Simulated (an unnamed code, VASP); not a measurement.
# Cross-check of GaP between VASP and the unnamed code, part 2 of 2

Aim: how closely do two programs agree when they are given the same cell, functional and k mesh? The cell is taken from a series of runs on this material, whose earlier steps may have relaxed, scaled, displaced or heated it; both programs get it as it stands.

VASP 6.6.1 and the unnamed code.

So far: Set-up; the unnamed code: zone-centre phonons, PBE.

## (3) VASP: zone-centre phonons, PBE

Level of this step: PBE; plane waves and PAW (Ga_d, P) (VASP).

The same cell, functional and mesh now go to VASP, with its own data sets.

Lines of VASP's logs that name or quote its potential files are left out.

Input file INCAR:

```
SYSTEM = GaP
PREC = Accurate
ENCUT = 500
EDIFF = 1E-08
NELM = 120
ISMEAR = 0
SIGMA = 0.01
LREAL = .FALSE.
ALGO = Normal
GGA = PE
NBANDS = 15
LORBIT = 11
LWAVE = .FALSE.
LCHARG = .FALSE.
ISIF = 2
IBRION = 8
LEPSILON = .TRUE.
LASPH = .TRUE.
GGA_COMPAT = .FALSE.
EFERMI = MIDGAP
KPAR = 2
```

Input file POSCAR:

```
GaP
1.0
   -2.7524699981      0.0000000000      2.7524699981
    0.0000000000      2.7524699981      2.7524699981
   -2.7524699981      2.7524699981      0.0000000000
Ga P
1 1
Direct
    0.0000000000      0.0000000000      0.0000000000
    0.2500000000      0.2500000000      0.2500000000
```

Input file KPOINTS:

```
Automatic mesh
0
Gamma
8 8 8
0 0 0
```

PAW data sets: Ga_d and P (PBE family, release 64).

The run is started by

```console
> mpirun -np 2 vasp_std
```

Numbers of over 12 decimals in the logs are rounded to 6 here.

Log:

```text
[banner, memory and clock lines left out]
running    2 mpi-ranks, on    1 nodes
 distrk:  each k-point on    1 cores,    2 groups
 distr:  one band on    1 cores,    1 groups

 POSCAR found type information on POSCAR GaP
 POSCAR found :  2 types and       2 ions
 LDA part: xc-table for (Slater+PW92), standard interpolation
 POSCAR, INCAR and KPOINTS ok, starting setup
 FFT: planning ... GRIDC
 FFT: planning ... GRID_SOFT
 FFT: planning ... GRID
 WAVECAR not read
 entering main loop
       N       E                     dE             d eps       ncg     rms          rms(c)
DAV:   1     0.779240246721E+02    0.77924E+02   -0.88499E+03   910   0.165E+03
DAV:   2    -0.307823072579E+01   -0.81002E+02   -0.77056E+02   968   0.310E+02
DAV:   3    -0.927425418595E+01   -0.61960E+01   -0.61718E+01  1080   0.676E+01
DAV:   4    -0.938424586791E+01   -0.10999E+00   -0.10996E+00  1083   0.982E+00
DAV:   5    -0.938638192750E+01   -0.21361E-02   -0.21359E-02  1123   0.116E+00    0.411E+00
DAV:   6    -0.914938271393E+01    0.23700E+00   -0.39775E-01  1347   0.108E+01    0.270E+00
DAV:   7    -0.912454794030E+01    0.24835E-01   -0.93144E-02  1161   0.209E+00    0.109E+00
DAV:   8    -0.912491175622E+01   -0.36382E-03   -0.13482E-02  1060   0.148E+00    0.169E-01
DAV:   9    -0.912531391872E+01   -0.40216E-03   -0.14002E-03  1089   0.557E-01    0.864E-02
DAV:  10    -0.912538616669E+01   -0.72248E-04   -0.11687E-04  1356   0.111E-01    0.430E-02
DAV:  11    -0.912545997109E+01   -0.73804E-04   -0.10570E-04   989   0.911E-02    0.555E-03
DAV:  12    -0.912545951092E+01    0.46017E-06   -0.32907E-06  1127   0.252E-02    0.253E-03
DAV:  13    -0.912545985024E+01   -0.33932E-06   -0.10087E-06  1045   0.911E-03    0.182E-03
DAV:  14    -0.912545985779E+01   -0.75470E-08   -0.42831E-08  1116   0.182E-03
   1 F= -.91254599E+01 E0= -.91254599E+01  d E =0.000000E+00
 Linear response reoptimize wavefunctions to high precision
DAV:   1    -0.912545985967E+01   -0.18754E-08   -0.39870E-09  1064   0.488E-04
DAV:   2    -0.912545985972E+01   -0.56389E-10   -0.15215E-10   659   0.100E-04
 Linear response G [H, r] |phi>, progress :
  Direction:   1
       N       E                     dE             d eps       ncg     rms
RMM:   1    -0.396891989816E+02   -0.39689E+02    0.14368E+02  1020   0.229E+02
RMM:   2    -0.495596117021E+02   -0.98704E+01   -0.29926E+00  1799   0.337E+01
RMM:   3    -0.524313926945E+02   -0.28718E+01   -0.29163E+00  1760   0.827E+00
RMM:   4    -0.523312351512E+02    0.10016E+00    0.26786E-01  1852   0.237E+00
RMM:   5    -0.523825885275E+02   -0.51353E-01   -0.98608E-02  1862   0.639E-01
RMM:   6    -0.523726870336E+02    0.99015E-02    0.13957E-02  1889   0.202E-01
RMM:   7    -0.523745186319E+02   -0.18316E-02   -0.31501E-03  1902   0.721E-02
RMM:   8    -0.523742062251E+02    0.31241E-03    0.14952E-04  1937   0.301E-02
RMM:   9    -0.523742393802E+02   -0.33155E-04   -0.14959E-04  1921   0.145E-02
RMM:  10    -0.523742169357E+02    0.22445E-04    0.82875E-05  1888   0.837E-03
RMM:  11    -0.523742309194E+02   -0.13984E-04   -0.55317E-05  1696   0.578E-03
RMM:  12    -0.523742131425E+02    0.17777E-04    0.12265E-04  1468   0.475E-03
RMM:  13    -0.523742361412E+02   -0.22999E-04   -0.10720E-04  1290   0.436E-03
RMM:  14    -0.523742638681E+02   -0.27727E-04   -0.38451E-04  1161   0.407E-03
RMM:  15    -0.523742389162E+02    0.24952E-04   -0.13494E-04  1081   0.400E-03
RMM:  16    -0.523742213265E+02    0.17590E-04    0.40855E-05  1054   0.397E-03
 Linear response G [H, r] |phi>, progress :
  Direction:   2
       N       E                     dE             d eps       ncg     rms
RMM:   1    -0.401762864279E+02   -0.40176E+02    0.17407E+02  1010   0.229E+02
RMM:   2    -0.485791927522E+02   -0.84029E+01   -0.81618E+00  1807   0.343E+01
RMM:   3    -0.509345008257E+02   -0.23553E+01   -0.30490E+00  1790   0.840E+00
RMM:   4    -0.508247738893E+02    0.10973E+00    0.27148E-01  1877   0.233E+00
RMM:   5    -0.508755407842E+02   -0.50767E-01   -0.96592E-02  1881   0.636E-01
RMM:   6    -0.508656186805E+02    0.99221E-02    0.13992E-02  1905   0.208E-01
RMM:   7    -0.508674550318E+02   -0.18364E-02   -0.31511E-03  1923   0.758E-02
RMM:   8    -0.508671438479E+02    0.31118E-03    0.14414E-04  1953   0.315E-02
RMM:   9    -0.508671760375E+02   -0.32190E-04   -0.14660E-04  1925   0.152E-02
RMM:  10    -0.508671535614E+02    0.22476E-04    0.85604E-05  1904   0.890E-03
RMM:  11    -0.508671675920E+02   -0.14031E-04   -0.52826E-05  1722   0.597E-03
RMM:  12    -0.508671500962E+02    0.17496E-04    0.12232E-04  1542   0.489E-03
RMM:  13    -0.508671752012E+02   -0.25105E-04   -0.12856E-04  1328   0.445E-03
RMM:  14    -0.508672021546E+02   -0.26953E-04   -0.39813E-04  1164   0.414E-03
RMM:  15    -0.508671773355E+02    0.24819E-04   -0.14988E-04  1091   0.406E-03
RMM:  16    -0.508671596781E+02    0.17657E-04    0.26608E-05  1069   0.403E-03
RMM:  17    -0.508671628159E+02   -0.31378E-05   -0.47683E-06  1057   0.394E-03
[...]
RMM:   3    -0.155735695158E+01   -0.39436E-02   -0.24620E-02  1857   0.585E-01
RMM:   4    -0.155765651579E+01   -0.29956E-03   -0.74688E-04  1866   0.144E-01
RMM:   5    -0.155766030288E+01   -0.37871E-05   -0.37360E-05  1849   0.433E-02
RMM:   6    -0.155766213483E+01   -0.18319E-05   -0.81355E-06  1866   0.145E-02
[...]
Linear response to external field, progress :
  Direction:   2
       N       E                     dE             d eps       ncg     rms          rms(c)
RMM:   1    -0.184077864867E+00   -0.18408E+00    0.48075E+00  3132   0.802E+00
RMM:   2    -0.127719266761E+01   -0.10931E+01   -0.78079E-02  5660   0.177E+00    0.153E+00
RMM:   3    -0.124788774784E+01    0.29305E-01   -0.29696E-02  5754   0.101E+00    0.914E-01
RMM:   4    -0.129635861470E+01   -0.48471E-01   -0.28820E-02  5799   0.982E-01    0.188E-01
RMM:   5    -0.131260723654E+01   -0.16249E-01   -0.17698E-03  5889   0.292E-01    0.412E-02
RMM:   6    -0.131876733529E+01   -0.61601E-02   -0.17340E-04  5973   0.103E-01    0.329E-02
RMM:   7    -0.131952181302E+01   -0.75448E-03   -0.52677E-05  5657   0.414E-02    0.327E-03
RMM:   8    -0.131987077856E+01   -0.34897E-03    0.30041E-06  6212   0.143E-02    0.186E-03
RMM:   9    -0.131983863574E+01    0.32143E-04   -0.23987E-06  5859   0.553E-03    0.686E-04
RMM:  10    -0.131984469362E+01   -0.60579E-05    0.43584E-07  6021   0.219E-03    0.283E-04
RMM:  11    -0.131983529684E+01    0.93968E-05   -0.54309E-07  5939   0.973E-04    0.137E-04
RMM:  12    -0.131983257613E+01    0.27207E-05   -0.18872E-08  5678   0.390E-04    0.542E-05
RMM:  13    -0.131983220408E+01    0.37205E-06   -0.21784E-07  3520   0.169E-04    0.594E-06
 change of polarisation eV/A/(eV/A) component  2 :    -0.820     2.443     0.369
 dielectric tensor                  component  2 :    -3.559    11.600     1.600
 Linear response to external field, progress :
  Direction:   3
       N       E                     dE             d eps       ncg     rms          rms(c)
RMM:   1    -0.184661996483E+00   -0.18466E+00    0.48017E+00  3132   0.802E+00
RMM:   2    -0.127720943092E+01   -0.10925E+01   -0.78041E-02  5658   0.177E+00    0.153E+00
RMM:   3    -0.124790230792E+01    0.29307E-01   -0.29680E-02  5761   0.100E+00    0.914E-01
RMM:   4    -0.129636152311E+01   -0.48459E-01   -0.28689E-02  5799   0.982E-01    0.188E-01
RMM:   5    -0.131261427886E+01   -0.16253E-01   -0.18888E-03  5881   0.292E-01    0.413E-02
RMM:   6    -0.131876715157E+01   -0.61529E-02   -0.18978E-04  5980   0.103E-01    0.329E-02
RMM:   7    -0.131952173222E+01   -0.75458E-03   -0.52009E-05  5654   0.415E-02    0.327E-03
RMM:   8    -0.131987047372E+01   -0.34874E-03    0.82000E-07  6215   0.144E-02    0.187E-03
RMM:   9    -0.131983807643E+01    0.32397E-04   -0.31066E-06  5845   0.555E-03    0.686E-04
RMM:  10    -0.131984440703E+01   -0.63306E-05    0.32811E-07  6031   0.220E-03    0.286E-04
RMM:  11    -0.131983487023E+01    0.95368E-05   -0.51393E-07  5932   0.975E-04    0.139E-04
RMM:  12    -0.131983206037E+01    0.28099E-05    0.87801E-08  5682   0.391E-04    0.532E-05
RMM:  13    -0.131983168941E+01    0.37096E-06   -0.20467E-07  3521   0.169E-04    0.674E-06
 change of polarisation eV/A/(eV/A) component  3 :    -0.548     0.641     2.443
 dielectric tensor                  component  3 :    -2.379     2.781    11.600
 Linear response DOF=           2
 Linear response progress:
  Degree of freedom:   1/  2
       N       E                     dE             d eps       ncg     rms          rms(c)
RMM:   1    -0.164104390905E+00   -0.16410E+00    0.78847E-02  3594   0.803E+00
RMM:   2    -0.162936968739E+00    0.11674E-02   -0.26493E-02  5436   0.136E+00    0.515E-02
RMM:   3    -0.163078368010E+00   -0.14140E-03   -0.33193E-03  5709   0.391E-01    0.387E-02
[... 12 lines left out ...]
RMM:  16    -0.162864437725E+00    0.75549E-08    0.20460E-07  4031   0.519E-05    0.197E-07
RMM:  17    -0.162864453182E+00   -0.15457E-07    0.45295E-08  3588   0.491E-05    0.127E-07
RMM:  18    -0.162864451481E+00    0.17005E-08    0.62655E-08  3455   0.479E-05    0.313E-08
 first order change of Fermi-energy   0.10435E+01
 force on displaced ion       1 direction 1 :  -9.328   0.000   0.000
 Born effective charge ion    1 direction 1 :   2.211   0.000   0.000
 Linear response progress:
  Degree of freedom:   2/  2
       N       E                     dE             d eps       ncg     rms          rms(c)
RMM:   1    -0.506958332686E-01   -0.50696E-01    0.97551E-03  6364   0.173E+00
RMM:   2    -0.473122263507E-01    0.33836E-02   -0.54397E-03  5199   0.491E-01    0.115E-01
RMM:   3    -0.474302868577E-01   -0.11806E-03   -0.36726E-04  5677   0.153E-01    0.581E-02
RMM:   4    -0.477917574501E-01   -0.36147E-03   -0.29930E-05  5657   0.601E-02    0.114E-02
RMM:   5    -0.478303387216E-01   -0.38581E-04    0.33084E-06  5987   0.212E-02    0.699E-03
RMM:   6    -0.478138122227E-01    0.16526E-04   -0.68039E-07  5619   0.772E-03    0.397E-03
RMM:   7    -0.478128452245E-01    0.96700E-06   -0.93940E-07  5850   0.314E-03    0.233E-04
RMM:   8    -0.478108013649E-01    0.20439E-05   -0.56011E-08  5793   0.961E-04    0.177E-04
RMM:   9    -0.478103621526E-01    0.43921E-06    0.25976E-08  5836   0.329E-04    0.345E-05
RMM:  10    -0.478104161850E-01   -0.54032E-07    0.28221E-08  5829   0.120E-04    0.699E-06
RMM:  11    -0.478104428493E-01   -0.26664E-07    0.30749E-09  5895   0.634E-05    0.660E-06
RMM:  12    -0.478104468066E-01   -0.39573E-08    0.22149E-09  5820   0.388E-05    0.854E-07
 first order change of Fermi-energy  -0.10442E+01
 force on displaced ion       2 direction 1 :  -9.332  -0.000  -0.000
 Born effective charge ion    2 direction 1 :  -2.341   0.000   0.000
 Born effective charges drift removed
 Linear response finished
```

OUTCAR, selected parts (step 3):

```text
ion  position               nearest neighbor table
   1  0.000  0.000  0.000-   2 2.38   2 2.38   2 2.38   2 2.38
   2  0.250  0.250  0.250-   1 2.38   1 2.38   1 2.38   1 2.38

  LATTYP: Found a face centered cubic cell.
 ALAT       =     5.5049399962

 Subroutine GETGRP returns: Found 24 space group operations
 (whereof 24 operations were pure point group operations)

The static configuration has the point symmetry T_d .

 Found     29 irreducible k-points:

   k-points           NKPTS =     29   k-points in BZ     NKDIM =     29   number of bands    NBANDS=     15

   dimension x,y,z NGX =    28 NGY =   28 NGZ =   28
   dimension x,y,z NGXF=    56 NGYF=   56 NGZF=   56

   ENCUT  =  500.0 eV  36.75 Ry    6.06 a.u.   7.10  7.10  7.10*2*pi/ulx,y,z

   NELECT =      18.0000    total number of electrons

 k-points in reciprocal lattice and weights: Automatic mesh
   0.00000000  0.00000000  0.00000000       0.002
   0.12500000  0.00000000  0.00000000       0.016
   0.25000000  0.00000000  0.00000000       0.016
   0.37500000  0.00000000  0.00000000       0.016
   0.50000000  0.00000000  0.00000000       0.008
   0.12500000  0.12500000  0.00000000       0.012
   0.25000000  0.12500000  0.00000000       0.047
   0.37500000  0.12500000  0.00000000       0.047
   0.50000000  0.12500000  0.00000000       0.047
[...]
-0.37500000  0.50000000  0.12500000       0.023
  -0.25000000  0.50000000  0.25000000       0.012

 average (electrostatic) potential at core
       1 -65.6538       2 -83.6843

  Total        0.0072141      0.0072141      0.0072141     -0.0000000      0.0000000     -0.0000000
  in kB        0.2771369      0.2771369      0.2771369     -0.0000000      0.0000000     -0.0000000
  external PRESSURE =       0.2771369 kB  Pullay stress =       0.0000000 kB

  energy-cutoff  :      500.00
  volume of cell :       41.71
      direct lattice vectors                 reciprocal lattice vectors
    -2.752469998  0.000000000  2.752469998    -0.181655023 -0.181655023  0.181655023
     0.000000000  2.752469998  2.752469998     0.181655023  0.181655023  0.181655023
    -2.752469998  2.752469998  0.000000000    -0.181655023  0.181655023 -0.181655023

 POSITION                                       TOTAL-FORCE (eV/Angst)
 -----------------------------------------------------------------------------------
      0.00000      0.00000      0.00000         0.000000      0.000000      0.000000
     -1.37623      1.37623      1.37623        -0.000000     -0.000000     -0.000000
 -----------------------------------------------------------------------------------
    total drift:                               -0.000001      0.000001      0.000001

 MACROSCOPIC STATIC DIELECTRIC TENSOR (including local field effects in DFT)
 ------------------------------------------------------
          11.600292     0.000000     0.000000
          -0.000000    11.600292     0.000000
           0.000000     0.000000    11.600292
 ------------------------------------------------------

 PIEZOELECTRIC TENSOR (including local field effects)  for field in x, y, z        (C/m^2)
          XX          YY          ZZ          XY          YZ          ZX
  --------------------------------------------------------------------------------
  x     0.00000    -0.00000    -0.00000     0.00000     0.83237     0.00000
  y    -0.00000    -0.00000    -0.00000     0.00000     0.00000     0.83237
  z    -0.00000     0.00000     0.00000     0.83237     0.00000     0.00000

 BORN EFFECTIVE CHARGES (including local field effects) (in |e|, cummulative output)
 ---------------------------------------------------------------------------------
 ion    1
    1     2.27289     0.00000    -0.00000
    2    -0.00000     2.27289    -0.00000
    3     0.00000     0.00000     2.27289
 ion    2
    1    -2.27289     0.00000     0.00000
    2     0.00000    -2.27289     0.00000
    3     0.00000     0.00000    -2.27289

 Eigenvectors and eigenvalues of the dynamical matrix
 ----------------------------------------------------

   1 f  =   10.311544 THz    64.789343 2PiTHz  343.956091 cm-1    42.645101 meV
             X         Y         Z           dx          dy          dz
      0.000000  0.000000  0.000000     0.000000    0.554541    0.000000
     -1.376235  1.376235  1.376235     0.000000   -0.832156    0.000000

   2 f  =   10.311544 THz    64.789343 2PiTHz  343.956091 cm-1    42.645101 meV
             X         Y         Z           dx          dy          dz
      0.000000  0.000000  0.000000    -0.554541    0.000000    0.000000
     -1.376235  1.376235  1.376235     0.832156    0.000000    0.000000

   3 f  =   10.311544 THz    64.789343 2PiTHz  343.956091 cm-1    42.645101 meV
             X         Y         Z           dx          dy          dz
      0.000000  0.000000  0.000000     0.000000    0.000000   -0.554541
     -1.376235  1.376235  1.376235     0.000000    0.000000    0.832156

   4 f/i=    0.000893 THz     0.005613 2PiTHz    0.029798 cm-1     0.003694 meV
             X         Y         Z           dx          dy          dz
      0.000000  0.000000  0.000000     0.832156    0.000000    0.000000
     -1.376235  1.376235  1.376235     0.554541    0.000000    0.000000

   5 f/i=    0.000893 THz     0.005613 2PiTHz    0.029798 cm-1     0.003694 meV
             X         Y         Z           dx          dy          dz
      0.000000  0.000000  0.000000     0.000000   -0.832156    0.000000
     -1.376235  1.376235  1.376235     0.000000   -0.554541    0.000000

   6 f/i=    0.000893 THz     0.005613 2PiTHz    0.029798 cm-1     0.003694 meV
             X         Y         Z           dx          dy          dz
      0.000000  0.000000  0.000000     0.000000    0.000000    0.832156
     -1.376235  1.376235  1.376235     0.000000    0.000000    0.554541

 MACROSCOPIC STATIC DIELECTRIC TENSOR IONIC CONTRIBUTION
 ------------------------------------------------------
           2.402443     0.000000     0.000000
           0.000000     2.402443    -0.000000
           0.000000    -0.000000     2.402443
 ------------------------------------------------------

 ELASTIC MODULI CONTR FROM IONIC RELAXATION (kBar)
 Direction    XX          YY          ZZ          XY          YZ          ZX
 --------------------------------------------------------------------------------
 XX          -0.0000     -0.0000     -0.0000     -0.0000     -0.0000     -0.0000
 YY          -0.0000     -0.0000     -0.0000      0.0000     -0.0000     -0.0000
 ZZ          -0.0000     -0.0000     -0.0000     -0.0000     -0.0000     -0.0000
 XY          -0.0000      0.0000     -0.0000   -162.4100     -0.0000      0.0000
 YZ          -0.0000     -0.0000     -0.0000     -0.0000   -162.4100     -0.0000
 ZX          -0.0000     -0.0000     -0.0000      0.0000     -0.0000   -162.4100
 --------------------------------------------------------------------------------

 PIEZOELECTRIC TENSOR IONIC CONTR  for field in x, y, z        (C/m^2)
          XX          YY          ZZ          XY          YZ          ZX
  --------------------------------------------------------------------------------
  x    -0.00000    -0.00000    -0.00000    -0.00000    -0.58777    -0.00000
  y    -0.00000    -0.00000    -0.00000     0.00000    -0.00000    -0.58777
  z    -0.00000     0.00000    -0.00000    -0.58777    -0.00000     0.00000
```

## (4) Differences

Known differences besides the potentials themselves: fixed occupations in the unnamed code, narrow Gaussian smearing in VASP; VASP's response is taken on the typed mesh, the unnamed code refines its own for the field response alone; the cutoff is 420 eV in the unnamed code and 500 eV in VASP. Total energies have different zeros and are not compared.

Both answers:

```csv
quantity,unnamed code,VASP,difference
ε∞ xx,10.62,11.60,-8.43 %
ε∞ yy,10.62,11.60,-8.43 %
ε∞ zz,10.62,11.60,-8.43 %
Born charge of Ga1 (mean of the diagonal) (e),2.20,2.27,-0.08
Born charge of P2 (mean of the diagonal) (e),-2.20,-2.27,+0.08
optical mode 1 to 3 (cm⁻¹),344.9,344.0,+0.28 %
```

Modes are paired by rising frequency, not by their patterns, so a pair may set unlike modes beside each other; they are those without the splitting of longitudinal modes.

## (5) What came out

| Item | Value |
| --- | --- |
| difference in ε∞ xx (zone-centre phonons, PBE) | -8.4 % |

The difference in ε∞ xx is -8.4 % (zone-centre phonons, PBE), beyond the 5 % picked in this series as the mark of a large difference. What causes the difference of the zone-centre phonons, PBE pair stays open here. Such differences can come from data sets, numerical settings and the points named under the comparisons, not from the functional's error against experiment.

## Going back: too coarse a k mesh for the dielectric tensor

The dielectric tensor of VASP's phonon run in step 3 comes from a 8×8×8 mesh. It converges far more slowly with the k mesh than the energy does, because the transitions with the least energy weigh most and often lie in a small part of the zone. VASP doesn't warn of that, so only denser meshes can show it.

The rerun has a denser mesh (without the modes, to save time). Changes to INCAR:

```diff
-IBRION = 8
-KPAR = 2
+KPAR = 8
```

KPOINTS:

```
Automatic mesh
0
Gamma
24 24 24
0 0 0
```

KPAR shares the k points among the ranks. The runs of the test:

| run | k mesh | ε∞ xx | Born charge xx of the first Ga (e) | Born charge xx of the first P (e) |
| --- | --- | --- | --- | --- |
| first run | 8×8×8 | 11.600 | 2.273 | -2.273 |
| the same again | 8×8×8 | 11.600 | 2.273 | -2.273 |
| test | 12×12×12 | 10.747 | 2.221 | -2.221 |
| test | 16×16×16 | 10.634 | 2.216 | -2.216 |
| rerun | 24×24×24 | 10.613 | 2.216 | -2.216 |

The last two rows agree within 0.021 in ε∞ and 0.001 e, so these results are converged in this setting to about that. The first run was on 2 MPI ranks of Intel Xeon Platinum 8259CL at 2.50GHz (Skylake/Cascade Lake), shared host. The new runs used another build of VASP 6.6.1, on 8 MPI ranks of AMD EPYC (Zen 3) in a virtual machine, shared host.

ε∞ xx goes from 11.600 to 10.613 (-8.5 %), the Born charge xx of the first Ga goes from 2.273 to 2.216 e (-2.5 %) and the Born charge xx of the first P goes from -2.273 to -2.216 e (-2.5 %). These values supersede the first ones. Other numbers and conclusions above still rest on the first settings, and may be off too.

Beside the unnamed code, whose run is unchanged and keeps its own mesh (differences are the unnamed code less VASP):

| quantity | unnamed code | VASP, first | VASP, rerun | difference, first | difference, rerun |
| --- | --- | --- | --- | --- | --- |
| ε∞ xx | 10.622 | 11.600 | 10.613 | -0.978 | +0.009 |
| mean Born charge of the first Ga (e) | 2.196 | 2.273 | 2.216 | -0.077 | -0.020 |
| mean Born charge of the first P (e) | -2.196 | -2.273 | -2.216 | +0.077 | +0.020 |

The rerun lies closer to the unnamed code in every row, so VASP's set-up was at least part of the first difference there.

[Lines on the potential files, build, host, timing and source positions are cut from VASP's logs without a mark.]

[Logs are printed without paths, hosts, clocks, repeated set-up lines and the standing remarks that a program may print on its own settings, such as how far it seeks lower states.]

[Hosts, paths, dates, database ids (printed as entryN), source tags and the programs' standing remarks are cut or masked in the printed files.]
